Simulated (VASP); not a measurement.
# C (C2/m) in VASP: further runs, part 2 of 2

VASP 6.6.1. Earlier steps stand in the parts before.

### 5 Relaxation of cell and atoms, PBEsol

INCAR

```
PREC = Accurate
ENCUT = 580
EDIFF = 1E-7
ISMEAR = 0
SIGMA = 0.1
LREAL = False
LASPH = True
NELM = 100
ALGO = Normal
ISIF = 3
LWAVE = False
LCHARG = False
GGA = PS
IBRION = 2
NSW = 90
EDIFFG = -0.005
```

KPOINTS

```
Automatic mesh
0
Gamma
  16 16 10
```

POSCAR

```
C
1.0
    2.1273203100     -1.2282824400      0.0000000000
    2.1273203100      1.2282824400      0.0000000000
   -1.3790696300      0.0000000000      3.5028300800
C
2
Direct
    0.8333555300      0.8333555300      0.0000930400
    0.1666444700      0.1666444700      0.9999069600
```

Potentials or basis: VASP PAW PBE potentials, release 64 (C).

Launch:

```bash
$ cat potpaw_PBE.64/C/POTCAR > POTCAR
$ mpirun -np 1 vasp_std > vasp.out
```

OUTCAR:

```text
PREC = Accurate
   ENCUT = 580
   EDIFF = 1E-7
   ISMEAR = 0
   LREAL = False
   LASPH = True
   NELM = 100
   ISIF = 3
   GGA = PS
   IBRION = 2
   NSW = 90
   EDIFFG = -0.005

 ion  position               nearest neighbor table
   1  0.833  0.833  0.000-   2 1.42   2 1.42   2 1.42
   2  0.167  0.167  1.000-   1 1.42   1 1.42   1 1.42

  LATTYP: Found a base centered monoclinic cell.
 ALAT       =     4.2546406200
 B/A-ratio  =     0.5773848133
 C/A-ratio  =     0.8848045588
 COS(beta)  =    -0.3663329311

  Lattice vectors:

 A1 = (   2.1273203100,  -1.2282824400,   0.0000000000)
 A2 = (   2.1273203100,   1.2282824400,   0.0000000000)
 A3 = (  -1.3790696300,   0.0000000000,   3.5028300800)

Analysis of symmetry for initial positions (statically):
=====================================================================
 Subroutine PRICEL returns:
 Original cell was already a primitive cell.

 Routine SETGRP: Setting up the symmetry group for a
 base centered monoclinic supercell.

 Subroutine GETGRP returns: Found  4 space group operations
 (whereof  4 operations were pure point group operations)
 out of a pool of  4 trial point group operations.

The static configuration has the point symmetry C_2h.

Analysis of symmetry for dynamics (positions and initial velocities):
=====================================================================
 Subroutine PRICEL returns:
 Original cell was already a primitive cell.

 Routine SETGRP: Setting up the symmetry group for a
 base centered monoclinic supercell.

 Subroutine GETGRP returns: Found  4 space group operations
 (whereof  4 operations were pure point group operations)
 out of a pool of  4 trial point group operations.

The dynamic configuration has the point symmetry C_2h.

[... 140 lines left out ...]

 Free energy of the ion-electron system (eV)
  ---------------------------------------------------
  ext. energy  EPLUGINS =         0.00000000
  ---------------------------------------------------
  free energy    TOTEN  =       -19.29218354 eV

  energy without entropy =      -19.29218352  energy(sigma->0) =      -19.29218353

------------------------ aborting loop because EDIFF is reached ----------------------------------------

  FORCE on cell =-STRESS in cart. coord.  units (eV):
  Direction    XX          YY          ZZ          XY          YZ          ZX
  --------------------------------------------------------------------------------------
  -------------------------------------------------------------------------------------
  Total        0.2036623      0.1952522      0.0316153      0.0000000      0.0000000     -0.0035739
  in kB       17.8254677     17.0893820      2.7671213      0.0000000      0.0000000     -0.3128070
  external PRESSURE =      12.5606570 kB  Pullay stress =       0.0000000 kB
[... 89 lines left out ...]
  FREE ENERGIE OF THE ION-ELECTRON SYSTEM (eV)
  ---------------------------------------------------
  free  energy   TOTEN  =       -19.2924769486 eV

  energy  without entropy=      -19.2924769278  energy(sigma->0) =      -19.29247694

[... ionic steps 4 to 24 ...]

--------------------------------------- Ionic step       25  -------------------------------------------

 number of electron       7.9999999 magnetization

------------------------ aborting loop because EDIFF is reached ----------------------------------------
[... 67 lines left out ...]
--------------------------------------- Ionic step       27  -------------------------------------------

 number of electron       7.9999999 magnetization

 Free energy of the ion-electron system (eV)
  ---------------------------------------------------
  ext. energy  EPLUGINS =         0.00000000
  ---------------------------------------------------
  free energy    TOTEN  =       -19.29284871 eV

  energy without entropy =      -19.29284871  energy(sigma->0) =      -19.29284871

 E-fermi :   4.1151     XC(G=0): -10.0835

 val. band max:        3.7667062733   @ k =  -0.3125   0.3125   0.0000
 cond. band min:       4.4641699420   @ k =  -0.3125   0.3750   0.3000
 fundamental gap:      0.6974636688
 Fermi energy:         4.1150722387

 k-point     1 :       0.0000    0.0000    0.0000
  band No.  band energies     occupation
      1     -15.5447      2.00000
      2      -2.8780      2.00000
      3       1.0860      2.00000
      4       1.0874      2.00000
      5       7.6418      0.00000
      6      12.4290      0.00000
      7      12.4291      0.00000
      8      15.5546      0.00000
[... 243 lines left out ...]
 k-point    24 :      -0.0625    0.0625    0.0000
  band No.  band energies     occupation
      1     -15.2651      2.00000
      2      -2.5547      2.00000
      3       0.0624      2.00000
      4       0.4894      2.00000
      5       7.9904      0.00000
      6      12.6306      0.00000
      7      13.4623      0.00000
      8      14.5972      0.00000

 [... further k-points ...]
[... 5 lines left out ...]
  --------------------------------------------------------------------------------------
  -------------------------------------------------------------------------------------
  Total       -0.0026034     -0.0023591      0.0003490      0.0000000      0.0000000     -0.0017147
  in kB       -0.2217754     -0.2009658      0.0297264      0.0000000      0.0000000     -0.1460640
  external PRESSURE =      -0.1310050 kB  Pullay stress =       0.0000000 kB
[... 17 lines left out ...]
  FREE ENERGIE OF THE ION-ELECTRON SYSTEM (eV)
  ---------------------------------------------------
  free  energy   TOTEN  =       -19.2928487137 eV

  energy  without entropy=      -19.2928487126  energy(sigma->0) =      -19.29284871

 reached required accuracy - stopping structural energy minimisation
```

CONTCAR:

```text
C
   1.00000000000000
     2.1306102460143275   -1.2301036879418046   -0.0059042080638299
     2.1306102460143275    1.2301036879418046   -0.0059042080638299
    -1.3909076750696128    0.0000000000000000    3.5919824556751601
  C
     2
Direct
     0.8333423316737516    0.8333423316737516    0.0000399386378702
     0.1666576683262483    0.1666576683262483    0.9999600613621298

  0.00000000E+00  0.00000000E+00  0.00000000E+00
  0.00000000E+00  0.00000000E+00  0.00000000E+00
```

Wall time 11 min (1 thread of AMD EPYC 9R45 (Zen 5), shared host); peak memory 0.18 GiB.

What came out:

- Free energy: -19.2928 eV
- Relaxed volume: 9.40 Å³/atom
- Relaxed cell: a = 2.460 Å, b = 2.460 Å, c = 3.852 Å, α = 108.36°, β = 108.36°, γ = 60.00°
- Space group after relaxing (to 0.05 Å): R-3m (No. 166)
- Energy gained by relaxing: 0.3 meV/atom
- Ionic steps: 27
- Pressure after relaxing: 0.0 GPa
- Band gap on the k mesh: 0.70 eV, indirect (least direct gap 0.70 eV)

The path:
```csv
step,energy change (eV),largest force (eV/Å),pressure (GPa),volume (Å³)
1,0.0000,0.0040,1.26,18.31
2,0.0012,0.0073,-2.55,18.50
3,-0.0003,0.0018,0.10,18.36
4,-0.0003,0.0017,0.06,18.36
5,-0.0003,0.0034,0.04,18.38
6,-0.0004,0.0168,0.05,18.41
7,-0.0004,0.0439,0.02,18.49
8,-0.0004,0.0982,-0.02,18.64
9,-0.0004,0.0607,0.02,18.54
10,-0.0005,0.0593,0.01,18.54
11,-0.0005,0.0556,0.01,18.55
12,-0.0005,0.0484,0.00,18.56
13,-0.0005,0.0367,0.02,18.58
14,-0.0006,0.0359,0.03,18.63
15,-0.0005,0.0950,0.04,18.73
16,-0.0006,0.0552,0.04,18.67
17,-0.0006,0.0473,0.01,18.69
18,-0.0006,0.0427,0.02,18.70
19,-0.0006,0.0335,0.01,18.72
20,-0.0007,0.0152,0.03,18.77
21,-0.0006,0.0224,0.03,18.86
22,-0.0007,0.0062,0.05,18.79
23,-0.0007,0.0059,0.05,18.81
24,-0.0007,0.0033,0.05,18.80
25,-0.0007,0.0036,0.03,18.81
26,-0.0007,0.0028,0.02,18.81
27,-0.0007,0.0019,-0.01,18.81
```

Final structure:
```
C
1.0
     2.13061   -1.23010   -0.00590
     2.13061    1.23010   -0.00590
    -1.39091    0.00000    3.59198
C
2
Direct
  0.83334 0.83334 0.00004
  0.16666 0.16666 0.99996
```

Levels at points of the mesh, in eV from the valence-band top:
```csv
k point,band 1,band 2,band 3,band 4,band 5,band 6,band 7,band 8
"(0.00, 0.00, 0.00)",-19.31,-6.64,-2.68,-2.68,3.88,8.66,8.66,11.79
"(0.50, 0.00, 0.00)",-13.95,-12.99,-6.09,-1.82,2.22,7.85,11.68,12.11
"(0.50, 0.50, 0.00)",-13.88,-12.94,-6.12,-2.30,1.68,7.61,12.91,14.25
"(0.00, 0.00, 0.50)",-19.13,-8.06,-2.69,-2.69,8.63,8.64,9.17,11.91
"(0.50, 0.00, 0.50)",-13.88,-12.94,-6.12,-2.32,1.66,7.61,12.96,14.36
"(0.50, 0.50, 0.50)",-13.95,-12.99,-6.09,-1.84,2.19,7.85,11.72,12.17
```

Caveat: the PAW data sets were made with another functional, which shifts forces and pressure a little; this functional lacks dispersion, which binds the layers, so the pressure and a relaxed spacing across them are unreliable. A k mesh can miss the band edges.

### 6 Overview

| task | cell | k mesh | cutoff (eV) | mesh quality | gap on the mesh (eV) | pressure (GPa) | relaxed volume (Å³/atom) |
| --- | --- | --- | --- | --- | --- | --- | --- |
| relaxation of cell and atoms | relaxed | 6 × 6 × 4 | 600 | coarse | 0.71 | 0.0 | 8.71 |
| single point | as given | 16 × 16 × 10 | 520 | not flagged | 0.61 | 1.6 | - |
| relaxation of cell and atoms | relaxed | 16 × 16 × 10 | 580 | not flagged | 0.70 | 0.0 | 9.40 |

Alike in all rows: level PBEsol; potentials or basis VASP PAW PBE potentials, release 64 (C); no spin polarisation; smearing gaussian 0.1 eV.

Caveats: some runs use coarse meshes; the PAW data sets were made with another functional, which shifts forces and pressure a little; this functional lacks dispersion, which binds the layers, so the pressure and a relaxed spacing across them are unreliable.

Total energies depend on the potentials used, so only differences within one code and one set of settings carry meaning.
